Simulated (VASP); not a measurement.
Write the native input for VASP 6.6.1 that does the following.

* Task: G0W0 quasiparticle levels
* Functional: PBE
* Potentials or basis: VASP PAW PBE potentials, release 64 (Zr_sv_GW, O_GW)
* Cutoff: 500 eV
* k mesh: 2 × 2 × 2
* Occupations: gaussian, width 0.01 eV
* Spin: no spin polarisation
* Dipole correction: no
* GW scheme: G0W0
* GW iterations: 1
* Cutoff of the response function: 200
* Frequency points: 48
* Empty bands: 452
* Further INCAR settings: ALGO = EVGW0; EDIFF = 1e-08; NBANDS = 464

ZrO2:

```
Zr O
1.0
     0.00000    2.53568    2.53568
     2.53568    0.00000    2.53568
     2.53568    2.53568    0.00000
Zr O
1 2
Direct
  0.00000 0.00000 0.00000
  0.25000 0.25000 0.25000
  0.75000 0.75000 0.75000
```

One way to write it, as run:

POSCAR

```
ZrO2
1.0
    0.0000000000      2.5356849173      2.5356849173
    2.5356849173      0.0000000000      2.5356849173
    2.5356849173      2.5356849173      0.0000000000
Zr O
1 2
Direct
    0.0000000000      0.0000000000      0.0000000000
    0.2500000000      0.2500000000      0.2500000000
    0.7500000000      0.7500000000      0.7500000000
```

INCAR.step1

```
ALGO     = Normal         # electronic algorithm
EDIFF    = 1E-8           # SCF threshold, eV
ENCUT    = 500            # plane-wave cutoff, eV
GGA      = PE             # functional
ISMEAR   = 0              # smearing method
LASPH    = True           # aspherical terms in the spheres
LCHARG   = False          # write CHGCAR
LREAL    = False          # projectors in reciprocal space
LWAVE    = True           # write WAVECAR
NELM     = 80             # most SCF steps
PREC     = Accurate       # precision mode
SIGMA    = 0.01           # smearing width, eV
```

INCAR.step2

```
ALGO     = Exact          # electronic algorithm
EDIFF    = 1E-8           # SCF threshold, eV
ENCUT    = 500            # plane-wave cutoff, eV
GGA      = PE             # functional
ISMEAR   = 0              # smearing method
ISTART   = 1            
LASPH    = True           # aspherical terms in the spheres
LCHARG   = False          # write CHGCAR
LOPTICS  = True           # frequency-dependent dielectric function
LREAL    = False          # projectors in reciprocal space
LWAVE    = True           # write WAVECAR
NBANDS   = 464            # bands
NELM     = 1              # most SCF steps
PREC     = Accurate       # precision mode
SIGMA    = 0.01           # smearing width, eV
```

INCAR.step3

```
ALGO     = EVGW0          # electronic algorithm
EDIFF    = 1E-8           # SCF threshold, eV
ENCUT    = 500            # plane-wave cutoff, eV
ENCUTGW  = 200            # cutoff of the response function
GGA      = PE             # functional
ISMEAR   = 0              # smearing method
ISTART   = 1            
LASPH    = True           # aspherical terms in the spheres
LCHARG   = False          # write CHGCAR
LREAL    = False          # projectors in reciprocal space
LWAVE    = False          # write WAVECAR
NBANDS   = 464            # bands
NBANDSGW = 20           
NELMGW   = 1            
NOMEGA   = 48             # frequency points
PREC     = Accurate       # precision mode
PRECFOCK = Fast         
SIGMA    = 0.01           # smearing width, eV
```

KPOINTS

```
k-points
0
Gamma
  2 2 2
```

Potentials or basis: VASP PAW PBE potentials, release 64 (Zr_sv_GW, O_GW).

Command:

```bash
$ cat potpaw_PBE.64/Zr_sv_GW/POTCAR potpaw_PBE.64/O_GW/POTCAR > POTCAR
$ cp INCAR.step1 INCAR
$ mpirun -np 1 vasp_std > vasp.out
$ cp INCAR.step2 INCAR
$ mpirun -np 1 vasp_std > vasp.out
$ cp INCAR.step3 INCAR
$ mpirun -np 1 vasp_std > vasp.out
```

It gave:

| Property | Result |
| --- | --- |
| Quasiparticle gap | 4.40 eV |
| Least direct quasiparticle gap | 4.83 eV |
| Band gap of the starting levels on the mesh | 3.11 eV |
| Least direct gap of the starting levels on the mesh | 3.63 eV |

Caveat: the k points lie up to 1.07 Å⁻¹ apart; screening cutoff and mesh are small and nothing is extrapolated, so the quasiparticle values aren't converged.

Run time: 76 s on 1 thread of Intel(R) Xeon(R) Platinum 8488C (Sapphire Rapids), on a shared host, peak memory 0.26 GiB.

A closer look at the VASP input:

A setting needs another look in the VASP run above. The frequency grid, with NOMEGA = 48 and OMEGAMAX left to VASP, is too coarse. By default VASP stretches the grid to reach the deepest valence level, and Zr_sv_GW holds deep semicore states, so few points are left for the transitions near the gap.

So the calculation was run again with these lines in the INCAR, and nothing else changed:

```
NOMEGA = 96
OMEGAMAX = 30
```

A third run, with NOMEGA = 192, tests whether that is enough.

|  | first run | second run | third run |
| --- | --- | --- | --- |
| quasiparticle gap (eV) | 4.40 | 4.33 | 4.35 |
| least direct quasiparticle gap (eV) | 4.83 | 4.76 | 4.76 |

The coarse grid made the gap 0.07 eV wider than the second run's. Refining further moves it by only 0.02 eV, so about 4.35 eV is the value to keep from these settings. The k mesh, the bands and the response cutoff are unchanged, so this says nothing about their convergence.

All runs used VASP 6.6.1, the later ones in a build with local bug fixes that don't change this comparison. The second took 49 s on one core of an Intel Xeon 6975P-C, on a shared host.
